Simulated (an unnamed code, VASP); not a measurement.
# Cross-check of SnO2 between VASP and the unnamed code, part 2 of 3

Aim: how closely do two programs agree when they are given the same cell, functional and k mesh? The cell is taken from a series of runs on this material, whose earlier steps may have relaxed, scaled, displaced or heated it; both programs get it as it stands.

VASP 6.6.1 and the unnamed code.

So far: The starting structure; the unnamed code: zone-centre phonons, PBE, pair 1.

### Step 3. VASP: zone-centre phonons, PBE, pair 1

Level of this step: PBE; plane waves and PAW (Sn_d, O) (VASP).

The same cell, functional and mesh now go to VASP, with its own data sets.

Lines of VASP's logs that name or quote its potential files are left out.

The input, INCAR:

```
SYSTEM = SnO2
PREC = Accurate
ENCUT = 600
EDIFF = 1E-08
NELM = 120
ISMEAR = 0
SIGMA = 0.01
LREAL = .FALSE.
ALGO = Normal
GGA = PE
NBANDS = 19
LORBIT = 11
LWAVE = .FALSE.
LCHARG = .FALSE.
ISIF = 2
LDIPOL = .TRUE.
IDIPOL = 3
DIPOL = 0.5 0.5 0.348
LVHAR = .TRUE.
IBRION = 8
LASPH = .TRUE.
GGA_COMPAT = .FALSE.
EFERMI = MIDGAP
NELMDL = -8
KPAR = 2
```

The input, POSCAR:

```
SnO2
1.0
    3.1014260212      0.0000000000      0.0000000000
   -1.5507130106      2.6053363107      0.0000000000
    0.0000000000      0.0000000000     28.7000000000
Sn O
1 2
Direct
    0.3314566506      0.6629133012      0.3484320557
    0.6676050080      0.3352100160      0.3914703006
    0.6676050080      0.3352100160      0.3053938108
```

The input, KPOINTS:

```
Automatic mesh
0
Gamma
12 12 1
0 0 0
```

PAW data sets: Sn_d and O (PBE family, release 64).

Started as:

```bash
$ mpirun -np 2 vasp_std
```

Numbers of over 12 decimals in the logs are rounded to 6 here.

Output:

```text
[banner, memory and clock lines left out]
running    2 mpi-ranks, on    1 nodes
 distrk:  each k-point on    1 cores,    2 groups
 distr:  one band on    1 cores,    1 groups

 POSCAR found type information on POSCAR SnO
 POSCAR found :  2 types and       3 ions
 LDA part: xc-table for (Slater+PW92), standard interpolation
 POSCAR, INCAR and KPOINTS ok, starting setup
 FFT: planning ... GRIDC
 FFT: planning ... GRID_SOFT
 FFT: planning ... GRID
 WAVECAR not read
 entering main loop
       N       E                     dE             d eps       ncg     rms          rms(c)
DAV:   1     0.255936833226E+03    0.25594E+03   -0.12465E+04  1794   0.126E+03
DAV:   2     0.183047051279E+02   -0.23763E+03   -0.22607E+03  2234   0.291E+02
DAV:   3    -0.185170523401E+02   -0.36822E+02   -0.36415E+02  1984   0.136E+02
DAV:   4    -0.196199138945E+02   -0.11029E+01   -0.11019E+01  2383   0.285E+01
DAV:   5    -0.196372886426E+02   -0.17375E-01   -0.17374E-01  2157   0.357E+00
DAV:   6    -0.196380678824E+02   -0.77924E-03   -0.77924E-03  2270   0.735E-01
DAV:   7    -0.196381080918E+02   -0.40209E-04   -0.40209E-04  2426   0.132E-01
DAV:   8    -0.196381083200E+02   -0.22814E-06   -0.22822E-06  2277   0.104E-02    0.103E+01
DAV:   9    -0.167269875620E+02    0.29111E+01   -0.14612E+01  2542   0.660E+01    0.437E+00
DAV:  10    -0.167220783779E+02    0.49092E-02   -0.10316E+00  1775   0.788E+00    0.220E+00
DAV:  11    -0.166923281654E+02    0.29750E-01   -0.13514E-01  2280   0.306E+00    0.723E-01
DAV:  12    -0.166870445241E+02    0.52836E-02   -0.17949E-02  2683   0.192E+00    0.139E-01
DAV:  13    -0.166878046593E+02   -0.76014E-03   -0.25949E-03  2125   0.497E-01    0.511E-02
DAV:  14    -0.166878981432E+02   -0.93484E-04   -0.44499E-04  2728   0.273E-01    0.192E-02
[...]
DAV:  22    -0.166882341907E+02   -0.30066E-06   -0.13590E-08  1794   0.153E-03    0.952E-05
DAV:  23    -0.166882343542E+02   -0.16354E-06   -0.40410E-09  1678   0.394E-04    0.105E-04
DAV:  24    -0.166882344714E+02   -0.11715E-06   -0.10898E-09  1698   0.226E-04    0.495E-05
DAV:  25    -0.166882345959E+02   -0.12451E-06   -0.14339E-09  1548   0.258E-04    0.931E-05
DAV:  26    -0.166882346308E+02   -0.34915E-07   -0.37886E-10  1690   0.185E-04    0.134E-05
DAV:  27    -0.166882346450E+02   -0.14189E-07    0.56212E-11  1602   0.659E-05    0.805E-06
DAV:  28    -0.166882346578E+02   -0.12777E-07    0.38042E-11  1473   0.487E-05    0.371E-06
DAV:  29    -0.166882346608E+02   -0.30727E-08    0.84901E-11  1514   0.296E-05
   1 F= -.16688235E+02 E0= -.16688235E+02  d E =0.000000E+00
 Linear response reoptimize wavefunctions to high precision
DAV:   1    -0.166882346635E+02   -0.27244E-08    0.11025E-10  1440   0.265E-05
DAV:   2    -0.166882346636E+02   -0.12733E-10    0.10920E-10  1597   0.115E-05
 Linear response DOF=           6
 Linear response progress:
  Degree of freedom:   1/  6
       N       E                     dE             d eps       ncg     rms          rms(c)
RMM:   1    -0.197750887606E+00   -0.19775E+00    0.19485E+00  3552   0.181E+01
RMM:   2    -0.203825943195E+00   -0.60751E-02   -0.17548E-02  5105   0.111E+00    0.935E-02
RMM:   3    -0.203562058041E+00    0.26389E-03   -0.14068E-03  5188   0.273E-01    0.520E-02
RMM:   4    -0.203174701145E+00    0.38736E-03   -0.13580E-04  5410   0.907E-02    0.271E-02
RMM:   5    -0.202968115170E+00    0.20659E-03   -0.28441E-05  5385   0.406E-02    0.610E-03
RMM:   6    -0.202968251420E+00   -0.13625E-06   -0.42480E-06  5924   0.145E-02    0.283E-03
RMM:   7    -0.202978579704E+00   -0.10328E-04   -0.13141E-06  5732   0.569E-03    0.344E-04
RMM:   8    -0.202978386881E+00    0.19282E-06   -0.48750E-07  5880   0.249E-03    0.308E-04
RMM:   9    -0.202980441128E+00   -0.20542E-05   -0.71510E-07  5851   0.140E-03    0.206E-05
RMM:  10    -0.202980448105E+00   -0.69766E-08   -0.47769E-07  6222   0.894E-04    0.186E-05
RMM:  11    -0.202980491430E+00   -0.43326E-07   -0.47797E-07  6293   0.701E-04    0.900E-06
RMM:  12    -0.202980511668E+00   -0.20237E-07   -0.41250E-07  6122   0.620E-04    0.317E-06
RMM:  13    -0.202980515636E+00   -0.39677E-08   -0.45035E-07  6102   0.583E-04    0.152E-06
RMM:  14    -0.202980515712E+00   -0.76171E-10   -0.41381E-07  5264   0.564E-04    0.148E-06
RMM:  15    -0.202980517858E+00   -0.21459E-08   -0.37214E-07  4699   0.555E-04    0.667E-07
[...]
RMM:   7    -0.356842067833E+00    0.10518E-04   -0.26069E-06  3283   0.728E-03    0.120E-03
RMM:   8    -0.356853986949E+00   -0.11919E-04   -0.17209E-06  3188   0.367E-03    0.255E-04
RMM:   9    -0.356850460068E+00    0.35269E-05   -0.15524E-06  3323   0.169E-03    0.836E-05
RMM:  10    -0.356850836634E+00   -0.37657E-06   -0.15148E-06  3396   0.989E-04    0.329E-05
RMM:  11    -0.356850994628E+00   -0.15799E-06   -0.21619E-06  3521   0.732E-04    0.121E-05
RMM:  12    -0.356851223570E+00   -0.22894E-06   -0.18176E-06  3319   0.629E-04    0.739E-06
RMM:  13    -0.356851219718E+00    0.38519E-08   -0.18839E-06  3548   0.582E-04    0.113E-06
RMM:  14    -0.356851205133E+00    0.14585E-07   -0.18828E-06  3240   0.563E-04    0.907E-07
RMM:  15    -0.356851204488E+00    0.64447E-09   -0.19104E-06  2912   0.554E-04    0.472E-07
RMM:  16    -0.356851203169E+00    0.13193E-08   -0.18652E-06  2787   0.551E-04    0.428E-07
RMM:  17    -0.356851204096E+00   -0.92720E-09   -0.18726E-06  2689   0.548E-04    0.314E-07
RMM:  18    -0.356851204929E+00   -0.83236E-09   -0.18736E-06  2871   0.548E-04    0.204E-07
RMM:  19    -0.356851204262E+00    0.66648E-09   -0.18550E-06  2479   0.546E-04    0.160E-07
RMM:  20    -0.356851204099E+00    0.16362E-09   -0.18640E-06  2497   0.546E-04    0.141E-07
RMM:  21    -0.356851203829E+00    0.26985E-09   -0.18739E-06  2391   0.546E-04    0.644E-08
 first order change of Fermi-energy   0.51592E-01
 force on displaced ion       2 direction 2 :   0.000  -3.324  -0.323
 Linear response progress:
  Degree of freedom:   6/  6
       N       E                     dE             d eps       ncg     rms          rms(c)
RMM:   1    -0.412637367518E+00   -0.41264E+00    0.33241E-01  3734   0.457E+00
RMM:   2    -0.392957737583E+00    0.19680E-01   -0.26287E-02  3172   0.124E+00    0.404E-01
RMM:   3    -0.393922853991E+00   -0.96512E-03   -0.17398E-02  3063   0.759E-01    0.393E-01
RMM:   4    -0.391265350050E+00    0.26575E-02   -0.35620E-03  2943   0.373E-01    0.633E-02
RMM:   5    -0.391767980622E+00   -0.50263E-03   -0.17928E-04  3028   0.100E-01    0.268E-02
RMM:   6    -0.392064532586E+00   -0.29655E-03   -0.43510E-05  3260   0.442E-02    0.888E-03
RMM:   7    -0.392084990053E+00   -0.20457E-04   -0.55820E-06  3005   0.174E-02    0.268E-03
RMM:   8    -0.392109981192E+00   -0.24991E-04   -0.17631E-06  3278   0.681E-03    0.137E-03
RMM:   9    -0.392173634313E+00   -0.63653E-04   -0.30183E-06  3036   0.592E-03    0.780E-04
RMM:  10    -0.392182524295E+00   -0.88900E-05   -0.12696E-06  3288   0.263E-03    0.359E-04
RMM:  11    -0.392192453774E+00   -0.99295E-05   -0.13798E-06  3088   0.219E-03    0.197E-04
RMM:  12    -0.392192591278E+00   -0.13750E-06    0.28198E-07  3278   0.125E-03    0.127E-04
RMM:  13    -0.392190750936E+00    0.18403E-05    0.39586E-07  3432   0.102E-03    0.555E-05
RMM:  14    -0.392188651494E+00    0.20994E-05   -0.55155E-09  3211   0.700E-04    0.302E-05
[...]
RMM:  81    -0.392184407292E+00    0.24336E-09   -0.49347E-07  2336   0.382E-04    0.348E-07
RMM:  82    -0.392184407187E+00    0.10488E-09   -0.63559E-07  2356   0.382E-04    0.881E-07
RMM:  83    -0.392184407504E+00   -0.31687E-09   -0.67636E-07  2422   0.384E-04    0.325E-07
RMM:  84    -0.392184407493E+00    0.11783E-10   -0.44652E-07  2395   0.384E-04    0.331E-07
RMM:  85    -0.392184407812E+00   -0.31914E-09   -0.48311E-07  2388   0.383E-04    0.496E-07
RMM:  86    -0.392184407977E+00   -0.16550E-09   -0.60978E-07  2368   0.383E-04    0.423E-07
RMM:  87    -0.392184407974E+00    0.35343E-11   -0.21303E-07  2391   0.382E-04    0.407E-07
RMM:  88    -0.392184407977E+00   -0.36990E-11   -0.50294E-07  2370   0.384E-04    0.442E-07
 first order change of Fermi-energy  -0.84499E+00
 force on displaced ion       2 direction 3 :   0.000  -0.388 -19.288
 Linear response finished
```

Hardware: 2 MPI ranks of AMD EPYC 7R13 (Zen 3), shared host.

OUTCAR, selected parts (step 3):

```text
ion  position               nearest neighbor table
   1  0.331  0.663  0.348-   2 2.14   3 2.14   2 2.16   2 2.16   3 2.16   3 2.16
   2  0.668  0.335  0.391-   1 2.14   1 2.16   1 2.16
   3  0.668  0.335  0.305-   1 2.14   1 2.16   1 2.16

  LATTYP: Found a base centered orthorhombic cell.
 ALAT       =     3.1014260212
 B/A-ratio  =     1.6800892834
 C/A-ratio  =     9.2538077013

 Subroutine GETGRP returns: Found  4 space group operations
 (whereof  2 operations were pure point group operations)

The static configuration has the point symmetry C_1h.
 The point group associated with its full space group is C_2v.

 Found     43 irreducible k-points:

   k-points           NKPTS =     43   k-points in BZ     NKDIM =     43   number of bands    NBANDS=     19

   dimension x,y,z NGX =    28 NGY =   24 NGZ =  240
   dimension x,y,z NGXF=    56 NGYF=   48 NGZF=  480

   ENCUT  =  600.0 eV  44.10 Ry    6.64 a.u.   6.19  6.06 57.32*2*pi/ulx,y,z

   NELECT =      26.0000    total number of electrons

 k-points in reciprocal lattice and weights: Automatic mesh
   0.00000000  0.00000000  0.00000000       0.007
   0.08333333  0.00000000  0.00000000       0.028
   0.16666667 -0.00000000  0.00000000       0.028
   0.25000000  0.00000000  0.00000000       0.028
   0.33333333  0.00000000  0.00000000       0.028
   0.41666667  0.00000000  0.00000000       0.028
   0.50000000  0.00000000  0.00000000       0.014
   0.00000000  0.08333333  0.00000000       0.014
   0.08333333  0.08333333  0.00000000       0.028
[...]
0.16666667  0.41666667  0.00000000       0.014
   0.00000000  0.50000000  0.00000000       0.007

 dipolmoment           0.000000      0.000000     -0.000000 electrons x Angstroem

 average (electrostatic) potential at core
       1-112.3341       2 -80.2922       3 -80.2922

  Total        1.0278539      2.6305757      0.1086661      0.0000000      0.0000000      0.0000000
  in kB        7.1012507     18.1741568      0.7507536      0.0000000      0.0000000      0.0000000
  external PRESSURE =       8.6753870 kB  Pullay stress =       0.0000000 kB

  energy-cutoff  :      600.00
  volume of cell :      231.90
      direct lattice vectors                 reciprocal lattice vectors
     3.101426021  0.000000000  0.000000000     0.322432324  0.191913803  0.000000000
    -1.550713011  2.605336311  0.000000000     0.000000000  0.383827606  0.000000000
     0.000000000  0.000000000 28.700000000     0.000000000  0.000000000  0.034843206

 POSITION                                       TOTAL-FORCE (eV/Angst)
 -----------------------------------------------------------------------------------
      0.00000      1.72711     10.00000         0.000000     -0.008890      0.000000
      1.55071      0.87333     11.23520        -0.000000      0.004445      0.076448
      1.55071      0.87333      8.76480        -0.000000      0.004445     -0.076448
 -----------------------------------------------------------------------------------
    total drift:                                0.000039     -0.000265     -0.000024

 Eigenvectors and eigenvalues of the dynamical matrix
 ----------------------------------------------------

   1 f  =   18.728745 THz   117.676173 2PiTHz  624.723676 cm-1    77.455829 meV
             X         Y         Z           dx          dy          dz
      0.000000  1.727112 10.000000     0.000000    0.010641   -0.000000
      1.550713  0.873335 11.235198    -0.000000   -0.014395   -0.706920
      1.550713  0.873335  8.764802    -0.000000   -0.014395    0.706920

   2 f  =   16.850038 THz   105.871913 2PiTHz  562.056780 cm-1    69.686128 meV
             X         Y         Z           dx          dy          dz
      0.000000  1.727112 10.000000     0.000000    0.000000    0.397891
      1.550713  0.873335 11.235198    -0.000000   -0.016685   -0.648508
      1.550713  0.873335  8.764802    -0.000000    0.016685   -0.648508

   3 f  =   10.528681 THz    66.153655 2PiTHz  351.199002 cm-1    43.543107 meV
             X         Y         Z           dx          dy          dz
      0.000000  1.727112 10.000000     0.000000   -0.460315    0.000000
      1.550713  0.873335 11.235198    -0.000000    0.627528   -0.016243
      1.550713  0.873335  8.764802    -0.000000    0.627528    0.016243

   4 f  =   10.329868 THz    64.904472 2PiTHz  344.567294 cm-1    42.720880 meV
             X         Y         Z           dx          dy          dz
      0.000000  1.727112 10.000000     0.461196    0.000000   -0.000000
      1.550713  0.873335 11.235198    -0.627414   -0.000000    0.000000
      1.550713  0.873335  8.764802    -0.627414   -0.000000   -0.000000

   5 f  =    3.734416 THz    23.464025 2PiTHz  124.566696 cm-1    15.444295 meV
             X         Y         Z           dx          dy          dz
      0.000000  1.727112 10.000000    -0.000000   -0.000000   -0.030058
      1.550713  0.873335 11.235198     0.000000   -0.706730    0.008962
      1.550713  0.873335  8.764802    -0.000000    0.706730    0.008962

   6 f  =    2.258325 THz    14.189475 2PiTHz   75.329617 cm-1     9.339678 meV
             X         Y         Z           dx          dy          dz
      0.000000  1.727112 10.000000     0.000000   -0.000000    0.000000
      1.550713  0.873335 11.235198    -0.707107   -0.000000   -0.000000
      1.550713  0.873335  8.764802     0.707107    0.000000    0.000000

   7 f/i=    0.004361 THz     0.027401 2PiTHz    0.145465 cm-1     0.018035 meV
             X         Y         Z           dx          dy          dz
      0.000000  1.727112 10.000000    -0.000000    0.887692    0.000000
      1.550713  0.873335 11.235198    -0.000000    0.325579    0.000051
      1.550713  0.873335  8.764802    -0.000000    0.325579   -0.000051

   8 f/i=    0.004721 THz     0.029660 2PiTHz    0.157461 cm-1     0.019523 meV
             X         Y         Z           dx          dy          dz
      0.000000  1.727112 10.000000     0.887298    0.000000    0.000000
      1.550713  0.873335 11.235198     0.326115    0.000000    0.000000
      1.550713  0.873335  8.764802     0.326115    0.000000   -0.000000

   9 f/i=    1.176302 THz     7.390926 2PiTHz   39.237224 cm-1     4.864794 meV
             X         Y         Z           dx          dy          dz
      0.000000  1.727112 10.000000     0.000000    0.000000   -0.916940
      1.550713  0.873335 11.235198    -0.000000    0.015927   -0.281703
      1.550713  0.873335  8.764802     0.000000   -0.015927   -0.281703

 ELASTIC MODULI CONTR FROM IONIC RELAXATION (kBar)
 Direction    XX          YY          ZZ          XY          YZ          ZX
 --------------------------------------------------------------------------------
 XX         -29.7669     -4.0634    -99.5614     -0.0000     -0.0000     -0.0000
 YY          -4.0634    -45.6899   -108.2011      0.0000      0.0000      0.0000
 ZZ         -99.5614   -108.2011   -531.3210      0.0000      0.0000     -0.0000
 XY          -0.0000      0.0000      0.0000    -12.1742     -0.0000      0.0000
 YZ          -0.0000      0.0000      0.0000     -0.0000    -66.3078     -0.0000
 ZX          -0.0000      0.0000     -0.0000      0.0000     -0.0000     -0.7397
 --------------------------------------------------------------------------------

 vacuum level on the upper side and lower side of the slab         2.272         2.272
```

The gap is read on the k-mesh alone, so it is an upper bound where the band edges lie off the mesh. Energies printed during the response cycles are not total energies of the cell.

### Step 4. Differences

Known differences besides the potentials themselves: fixed occupations in the unnamed code, narrow Gaussian smearing in VASP; the unnamed code cuts the interaction across the vacuum, VASP repeats the sheet with a dipole correction (LDIPOL); the cutoff is 420 eV in the unnamed code and 600 eV in VASP. Total energies have different zeros and are not compared.

The two programs side by side:

```
                              quantity  unnamed  VASP  difference
frequency 1 of the sorted lists (cm⁻¹)     0.0  -39.2       +39.2
```

That frequency is where the two lists differ most. Here are all the zone-centre modes by rising frequency (cm⁻¹; imaginary ones negative). Three are rigid translations and should lie at zero:

```
program                                                       modes
 unnamed     0.0, 0.0, 0.0, 62.6, 112.7, 340.0, 346.5, 534.8, 623.2
   VASP  -39.2, -0.2, -0.1, 75.3, 124.6, 344.6, 351.2, 562.1, 624.7
```

Not compared: the zone-centre modes one by one (VASP has an acoustic mode far from zero). Where the cell holds vacuum, a pressure given here is an average over it and none of the material.

### A fault in the set-up: the dipole correction in a response run

The input of VASP's phonon run in step 3 combines linear response (IBRION = 8) with the dipole correction (LDIPOL). VASP doesn't warn of that, but in this version the combination can spoil the modes that move atoms along the normal. The modes show it: a free slab can be moved in any direction at no cost, so three of them must be zero, yet only two lie within 10 cm⁻¹ of zero.

The rerun leaves the dipole correction out. Changes to INCAR:

```diff
-LDIPOL = .TRUE.
-IDIPOL = 3
-DIPOL = 0.5 0.5 0.348
-LVHAR = .TRUE.
-KPAR = 2
+KPAR = 16
```

KPAR shares the k points among the ranks. Before and after:

| run | LDIPOL |
| --- | --- |
| first run | on |
| rerun | off |
| finite displacements | on |

The modes in cm⁻¹, with imaginary ones negative and each column sorted, so that a row need not be the same vibration throughout:

| no. | first run | rerun | finite displacements | unnamed code, unchanged |
| --- | --- | --- | --- | --- |
| 1 | -39.2 | -0.2 | -0.1 | 0.0 |
| 2 | -0.2 | -0.2 | 0.0 | 0.0 |
| 3 | -0.1 | -0.1 | 0.0 | 0.0 |
| 4 | 75.3 | 75.3 | 75.8 | 62.6 |
| 5 | 124.6 | 124.6 | 121.7 | 112.7 |
| 6 | 344.6 | 344.6 | 344.7 | 340.0 |
| 7 | 351.2 | 351.2 | 351.1 | 346.5 |
| 8 | 562.1 | 533.5 | 536.2 | 534.8 |
| 9 | 624.7 | 623.9 | 623.9 | 623.2 |

Finite displacements (IBRION = 6) are an independent check, and do work with the dipole correction. Row by row, the rerun and that check differ by at most 2.9 cm⁻¹. The first run was on 2 MPI ranks of AMD EPYC 7R13 (Zen 3), shared host. The new runs used another build of VASP 6.6.1, on 16 MPI ranks of AMD EPYC (Zen 4) in a virtual machine, shared host.

Row by row, the first run and the rerun differ most at no. 1 (-39.2 against -0.2 cm⁻¹) and no. 8 (562.1 against 533.5 cm⁻¹). Row by row, the rerun and the unnamed code differ most at no. 4 (75.3 against 62.6 cm⁻¹) and no. 5 (124.6 against 112.7 cm⁻¹). These values supersede the first ones. Other numbers and conclusions above still rest on the first settings, and may be off too.

[end of part 2 of 3]

[Lines on the potential files, build, host, timing and source positions are cut from VASP's logs without a mark.]

[Logs are printed without paths, hosts, clocks, repeated set-up lines and the standing remarks that a program may print on its own settings, such as how far it seeks lower states.]

[Hosts, paths, dates, database ids (printed as entryN), source tags and the programs' standing remarks are cut or masked in the printed files.]

[VASP runs that did not converge can be left out without a line of their own.]
